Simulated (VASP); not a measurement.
# Co (P6_3/mmc) in VASP: a series of runs

The runs below take Co through relaxation of cell and atoms, single point, with PBE.

All numbers are computed with VASP 6.6.1; they aren't measurements. Logs are shortened: lines on timing, memory, paths and dates and some standing lists are left out, and cuts for length are marked.

**1. The cell of the first run**

Symmetry: P6_3/mmc, No. 194, hexagonal system. The conventional cell has a = 2.471 Å, b = 2.471 Å, c = 8.088 Å, α = 90.00°, β = 90.00°, γ = 120.00°. Within 3.3 Å of Co (site symmetry -3m) lie 12 Co at 2.47 Å. Co (site symmetry -6m2) has 12 Co at 2.47 Å within 3.3 Å.

**2. Relaxation of cell and atoms, PBE, collinear spin, antiferromagnetic start**

The input, INCAR:

```
PREC     = Accurate       # precision mode
ENCUT    = 600            # plane-wave cutoff, eV
EDIFF    = 1E-6           # SCF threshold, eV
ISMEAR   = -1             # smearing method
SIGMA    = 0.15           # smearing width, eV
LREAL    = F              # projectors in reciprocal space
LASPH    = T              # aspherical terms in the spheres
NELM     = 150            # most SCF steps
ALGO     = Normal         # electronic algorithm
ISIF     = 3              # what is computed and relaxed
LWAVE    = F              # write WAVECAR
LCHARG   = F              # write CHGCAR
ISPIN    = 2              # spin polarisation
MAGMOM   = 2.5 -2.5 2.5 -2.5 # initial moments
LORBIT   = 11             # projections on sites
LMAXMIX  = 4              # l up to which the mixer works
GGA      = PE             # functional
IBRION   = 2              # ionic algorithm
NSW      = 80             # ionic steps
EDIFFG   = -0.03          # ionic threshold
```

The input, KPOINTS:

```
regular mesh
0
Gamma
  12 12 3
```

The input, POSCAR:

```
Co
1.0
    2.4705617800      0.0000000000      0.0000000000
   -1.2352808900      2.1395692600      0.0000000000
    0.0000000000      0.0000000000      8.0882338000
Co
4
Direct
    0.0000000000      0.0000000000      0.0000000000
    0.3333333333      0.6666666667      0.2500000000
    0.0000000000      0.0000000000      0.5000000000
    0.6666666667      0.3333333333      0.7500000000
```

Potentials or basis: VASP PAW PBE potentials, release 64 (Co).

On the command line:

```console
$ cat potpaw_PBE.64/Co/POTCAR > POTCAR
$ mpirun -np 1 vasp_std > vasp.out
```

OUTCAR:

```text
PREC = Accurate
   ENCUT = 600
   EDIFF = 1E-6
   ISMEAR = -1
   LREAL = F
   LASPH = T
   NELM = 150
   ISIF = 3
   ISPIN = 2
   LORBIT = 11
   GGA = PE
   IBRION = 2
   NSW = 80
   EDIFFG = -0.03

 ion  position               nearest neighbor table
   1  0.000  0.000  0.000-   2 2.47   4 2.47   4 2.47   2 2.47   4 2.47   2 2.47
   2  0.333  0.667  0.250-   1 2.47   3 2.47   1 2.47   3 2.47   1 2.47   3 2.47
   3  0.000  0.000  0.500-   2 2.47   4 2.47   4 2.47   2 2.47   4 2.47   2 2.47
   4  0.667  0.333  0.750-   1 2.47   3 2.47   1 2.47   3 2.47   1 2.47   3 2.47

  LATTYP: Found a hexagonal cell.
 ALAT       =     2.4705617800
 C/A-ratio  =     3.2738439757

  Lattice vectors:

 A1 = (   2.4705617800,   0.0000000000,   0.0000000000)
 A2 = (  -1.2352808900,   2.1395692600,   0.0000000000)
 A3 = (   0.0000000000,   0.0000000000,   8.0882338000)

Analysis of symmetry for initial positions (statically):
=====================================================================
 Subroutine PRICEL returns:
 Original cell was already a primitive cell.

 Routine SETGRP: Setting up the symmetry group for a
 hexagonal supercell.

 Subroutine GETGRP returns: Found 24 space group operations
 (whereof 12 operations were pure point group operations)
 out of a pool of 24 trial point group operations.

The static configuration has the point symmetry D_3d.
 The point group associated with its full space group is D_6h.

Analysis of symmetry for dynamics (positions and initial velocities):
=====================================================================
 Subroutine PRICEL returns:
 Original cell was already a primitive cell.

 Routine SETGRP: Setting up the symmetry group for a
 hexagonal supercell.

 Subroutine GETGRP returns: Found 24 space group operations
 (whereof 12 operations were pure point group operations)
 out of a pool of 24 trial point group operations.

The dynamic configuration has the point symmetry D_3d.
 The point group associated with its full space group is D_6h.

Analysis of structural, dynamic, and magnetic symmetry:
=====================================================================
 Subroutine PRICEL returns:
 Original cell was already a primitive cell.

 Routine SETGRP: Setting up the symmetry group for a
 hexagonal supercell.

 Subroutine GETGRP returns: Found 24 space group operations
 (whereof 12 operations were pure point group operations)
 out of a pool of 24 trial point group operations.

The overall configuration has the point symmetry D_3d.
 The point group associated with its full space group is D_6h.

 Subroutine INISYM returns: Found 24 space group operations
 (whereof 12 operations are pure point group operations),
 and found     1 'primitive' translations

----------------------------------------------------------------------------------------

                                     Primitive cell

  volume of cell :      42.7539

  direct lattice vectors                    reciprocal lattice vectors
     2.470561780  0.000000000  0.000000000     0.404766239  0.233691897  0.000000000
    -1.235280890  2.139569260  0.000000000     0.000000000  0.467383795  0.000000000
     0.000000000  0.000000000  8.088233800     0.000000000  0.000000000  0.123636386

  length of vectors
     2.470561780  2.470561777  8.088233800     0.467383794  0.467383795  0.123636386

  position of ions in fractional coordinates (direct lattice)
     0.000000000  0.000000000  0.000000000
     0.333333333  0.666666667  0.250000000
     0.000000000  0.000000000  0.500000000
     0.666666667  0.333333333  0.750000000

  ion indices of the primitive-cell ions
   primitive index   ion index
                 1           1
                 2           2
                 3           3
                 4           4

----------------------------------------------------------------------------------------

 KPOINTS: regular mesh

Automatic generation of k-mesh.
 Grid dimensions read from file:
 generate k-points for:   12   12    3

 Generating k-lattice:

  Cartesian coordinates                     Fractional coordinates (reciprocal lattice)
     0.033730520  0.019474325  0.000000000     0.083333333  0.000000000  0.000000000
     0.000000000  0.038948650  0.000000000     0.000000000  0.083333333  0.000000000
     0.000000000  0.000000000  0.041212129     0.000000000  0.000000000  0.333333333

  Length of vectors
     0.038948650  0.038948650  0.041212129

  Shift w.r.t. Gamma in fractional coordinates (k-lattice)
     0.000000000  0.000000000  0.000000000

 Subroutine IBZKPT returns following result:
 ===========================================

 Found     38 irreducible k-points:

 Following reciprocal coordinates:
            Coordinates               Weight
  0.000000  0.000000  0.000000      1.000000
  0.083333  0.000000  0.000000      6.000000
  0.166667  0.000000  0.000000      6.000000
  0.250000 -0.000000  0.000000      6.000000
  0.333333 -0.000000  0.000000      6.000000
  0.416667 -0.000000  0.000000      6.000000
[... 16 lines left out ...]
  0.250000 -0.000000  0.333333     12.000000
  0.333333 -0.000000  0.333333     12.000000
 [... further k-points ...]
   k-points           NKPTS =     38   k-points in BZ     NKDIM =     38   number of bands    NBANDS=     22
   number of dos      NEDOS =    301   number of ions     NIONS =      4
   total plane-waves  NPLWV =  28000
   dimension x,y,z NGX =    20 NGY =   20 NGZ =   70
   dimension x,y,z NGXF=    40 NGYF=   40 NGZF=  140
   ions per type =               4
   NGX,Y,Z   is equivalent  to a cutoff of  13.46, 13.46, 14.39 a.u.
   NGXF,Y,Z  is equivalent  to a cutoff of  26.92, 26.92, 28.78 a.u.
 SYSTEM =  unknown system
   PREC   = accura    normal or accurate (medium, high low for compatibility)
   ISTART =      0    job   : 0-new  1-cont  2-samecut
   ICHARG =      2    charge: 1-file 2-atom 10-const
   ISPIN  =      2    spin polarized calculation?
   LNONCOLLINEAR =      F non collinear calculations
   LSORBIT =      F    spin-orbit coupling
   LASPH  =      T    aspherical Exc in radial PAW
   ENCUT  =  600.0 eV  44.10 Ry    6.64 a.u.   4.93  4.93 16.15*2*pi/ulx,y,z
   NELM   =    150;   NELMIN=  2; NELMDL= -5     # of ELM steps
   EDIFF  = 0.1E-05   stopping-criterion for ELM
   LREAL  =      F    real-space projection
   EDIFFG = -.3E-01   stopping-criterion for IOM
   NSW    =     80    number of steps for IOM
   IBRION =      2    ionic relax: 0-MD 1-quasi-New 2-CG
   NFREE  =      1    steps in history (QN), initial steepest desc. (CG)
   ISIF   =      3    stress and relaxation
   ISYM   =      2    0-nonsym 1-usesym 2-fastsym
   POTIM  = 0.5000    time-step for ionic-motion
   TEBEG  =    0.0;   TEEND  =   0.0 temperature during run
   PSTRESS=    0.0 pullay stress
   NELECT =      36.0000    total number of electrons
   NUPDOWN=      -1.0000    fix difference up-down
   EMIN   =  10.00;   EMAX   =-10.00  energy-range for DOS
   EFERMI =   0.00;   METHOD = LEGACY
   ISMEAR =    -1;   SIGMA  =   0.15  broadening in eV -4-tet -1-fermi 0-gaus
   EFERMI_NEDOS =   21; number of points for ismear=-14 and -15
   IALGO  =     38    algorithm
   IMIX   =      4    mixing-type and parameters
     AMIX     =   0.40;   BMIX     =  1.00
     AMIX_MAG =   1.60;   BMIX_MAG =  1.00
  volume/ion in A,a.u.               =      10.69        72.13
  Fermi-wavevector in a.u.,A,eV,Ry     =   1.545908  2.921343 32.515647  2.389833
  Thomas-Fermi vector in A             =   2.651220
   LORBIT       =     11    0 simple, 1 ext, 2 COOP (PROOUT), +10 PAW based schemes
   GGA     = PE    functional components
   LHFCALC =     F    Hartree Fock is set to
   AEXX    =    0.0000 exact exchange contribution
   IVDW    =     0    specifies the selected vdW correction
   LEPSILON=     F    determine dielectric tensor
   LRPA    =     F    only Hartree local field effects (RPA)
 conjugate gradient relaxation of ions
 spin polarized calculation
  energy-cutoff  :      600.00
  volume of cell :       42.75
 maximum number of plane-waves:      1473
 NGX is ok and might be reduce to    20
   NGX =  9   NGY =  9   NGZ = 33

--------------------------------------- Ionic step        1  -------------------------------------------

 number of electron      36.0000003 magnetization       0.0008854

 number of electron      36.0000003 magnetization      -0.0083777

 Free energy of the ion-electron system (eV)
  ---------------------------------------------------
  ext. energy  EPLUGINS =         0.00000000
  ---------------------------------------------------
  free energy    TOTEN  =       -27.64332246 eV

  energy without entropy =      -26.93224104  energy(sigma->0) =      -27.28778175

------------------------ aborting loop because EDIFF is reached ----------------------------------------

  FORCE on cell =-STRESS in cart. coord.  units (eV):
  Direction    XX          YY          ZZ          XY          YZ          ZX
  --------------------------------------------------------------------------------------
  -------------------------------------------------------------------------------------
  Total       -1.7207623     -1.7207623     -2.3093293      0.0000000      0.0000000      0.0000000
  in kB      -64.4845533    -64.4845531    -86.5407559      0.0000000      0.0000000      0.0000000
  external PRESSURE =     -71.8366208 kB  Pullay stress =       0.0000000 kB
[... 139 lines left out ...]
  energy  without entropy=      -26.9932988134  energy(sigma->0) =      -27.33437120

--------------------------------------- Ionic step        5  -------------------------------------------

 number of electron      36.0000001 magnetization      -0.0010968

 Free energy of the ion-electron system (eV)
  ---------------------------------------------------
  ext. energy  EPLUGINS =         0.00000000
  ---------------------------------------------------
  free energy    TOTEN  =       -27.67580820 eV

  energy without entropy =      -26.99285704  energy(sigma->0) =      -27.33433262

 E-fermi :  10.8344     XC(G=0): -13.7026

 val. band max:       10.8322717472   @ k =   0.0833   0.0833   0.3333
 cond. band min:      10.8351248576   @ k =   0.1667   0.1667   0.3333
 fundamental gap:      0.0028531105
 Fermi energy:        10.8343873084

 spin component 1

 k-point     1 :       0.0000    0.0000    0.0000
  band No.  band energies     occupation
      1       1.7455      1.00000
      2       4.0791      1.00000
      3       4.0797      1.00000
      4       6.0035      1.00000
      5       8.4922      1.00000
      6       8.5004      1.00000
[... 589 lines left out ...]
     21      10.9740      0.28280
     22      11.1567      0.10443

 [... further k-points ...]

 spin component 2

 k-point     1 :       0.0000    0.0000    0.0000
  band No.  band energies     occupation
      1       1.7456      1.00000
      2       4.0790      1.00000
      3       4.0800      1.00000
      4       6.0033      1.00000
      5       8.4909      1.00000
      6       8.5012      1.00000
[... 622 lines left out ...]
  FREE ENERGIE OF THE ION-ELECTRON SYSTEM (eV)
  ---------------------------------------------------
  free  energy   TOTEN  =       -27.6758082045 eV

  energy  without entropy=      -26.9928570366  energy(sigma->0) =      -27.33433262

 reached required accuracy - stopping structural energy minimisation

 total charge

# of ion       s       p       d       tot
------------------------------------------
    1        0.504   0.556   7.306   8.366
    2        0.504   0.558   7.308   8.369
    3        0.504   0.556   7.306   8.366
    4        0.504   0.558   7.308   8.369
--------------------------------------------------
tot          2.016   2.226  29.229  33.471

 magnetization (x)

# of ion       s       p       d       tot
------------------------------------------
    1       -0.000   0.000   0.002   0.002
    2        0.000  -0.000  -0.002  -0.002
    3       -0.000   0.000   0.002   0.002
    4        0.000  -0.000  -0.002  -0.002
--------------------------------------------------
tot          0.000   0.000  -0.002  -0.002
```

Run time: 11 min. Hardware: 1 thread of Intel Xeon 8259CL, shared host; peak memory 0.24 GiB.

What came out:

| Item | Value |
| --- | --- |
| Free energy | -27.6758 eV |
| Relaxed volume | 10.35 Å³/atom |
| Relaxed cell | a = 2.450 Å, b = 2.450 Å, c = 7.965 Å, α = 90.00°, β = 90.00°, γ = 120.00° |
| Space group after relaxing (to 0.1 Å) | P6_3/mmc (No. 194) |
| Energy gained by relaxing | 8.1 meV/atom |
| Ionic steps | 5 |
| Pressure after relaxing | 0.2 GPa |
| Net moment | 0.00 μB per cell |
| Valence electrons inside the program's atomic spheres | Co 8.37 |

Step by step:
```csv
step,energy change (eV),largest force (eV/Å),pressure (GPa),volume (Å³)
1,0.0000,0.0000,-7.18,42.75
2,0.0153,0.0000,10.25,39.86
3,-0.0321,0.0000,0.05,41.41
4,-0.0321,0.0000,0.23,41.38
5,-0.0325,0.0000,0.21,41.39
```

Final structure:
```
CELL_PARAMETERS angstrom
2.44961 0.00000 0.00000
-1.22480 2.12142 0.00000
0.00000 0.00000 7.96485
ATOMIC_POSITIONS crystal
Co 0.00000 0.00000 0.00000
Co 0.33333 0.66667 0.25000
Co 0.00000 0.00000 0.50000
Co 0.66667 0.33333 0.75000
```

Levels at points of the mesh, in eV from the Fermi level:
Spin up:
```csv
k point,band 13,band 14,band 15,band 16,band 17,band 18,band 19,band 20,band 21,band 22
"(0.00, 0.00, 0.00)",-1.66,-1.59,-1.59,-0.84,-0.84,-0.46,-0.46,-0.18,-0.18,-0.09
"(0.50, 0.00, 0.00)",-0.91,0.32,0.33,0.37,0.40,0.49,0.50,0.52,0.53,1.65
```
Spin down:
```tsv
k point	band 14	band 15	band 16	band 17	band 18	band 19	band 20	band 21
(0.00, 0.00, 0.00)	-1.59	-1.59	-0.84	-0.84	-0.46	-0.46	-0.18	-0.18
(0.50, 0.00, 0.00)	0.33	0.33	0.37	0.39	0.49	0.50	0.52	0.53
```

Caveat: the highest band isn't always empty, so the run may have too few bands; the moments typed at the start vanished in this run.

[end of part 1 of 3]

A closer look at the VASP input:

There is a warning in the output of the VASP run above:

```
Your highest band is occupied at some k-points! Unless you are
performing a calculation for an insulator or semiconductor, without
unoccupied bands, you have included TOO FEW BANDS!! Please increase
the parameter NBANDS in file INCAR to ensure that the highest band
is unoccupied at all k-points. It is always recommended to include
a few unoccupied bands to accelerate the convergence of
molecular-dynamics runs (even for insulators or semiconductors),
since the presence of unoccupied bands improves wavefunction
prediction and helps to suppress 'band-crossings'.
```

With 22 bands the highest one wasn't always empty. A run without an empty band can't tell whether further states should be occupied, and if they should, its results are off.

The run was repeated with this line in the INCAR, and nothing else changed:

```
NBANDS = 31
```

The warning no longer appears.

|  | first run | second run |
| --- | --- | --- |
| energy per atom, σ → 0 (eV) | -6.8336 | -6.8331 |
| relaxed volume per atom (Å³) | 10.35 | 10.35 |
| relaxed length of the first cell vector (Å) | 2.450 | 2.450 |
| relaxed length of the third cell vector (Å) | 7.965 | 7.967 |

Here the values hardly move, which could only be known by checking.

Both runs used VASP 6.6.1, the later one in a build with local bug fixes. The second took 6.3 min on one core of an Intel Xeon 6975P-C, on a shared host.
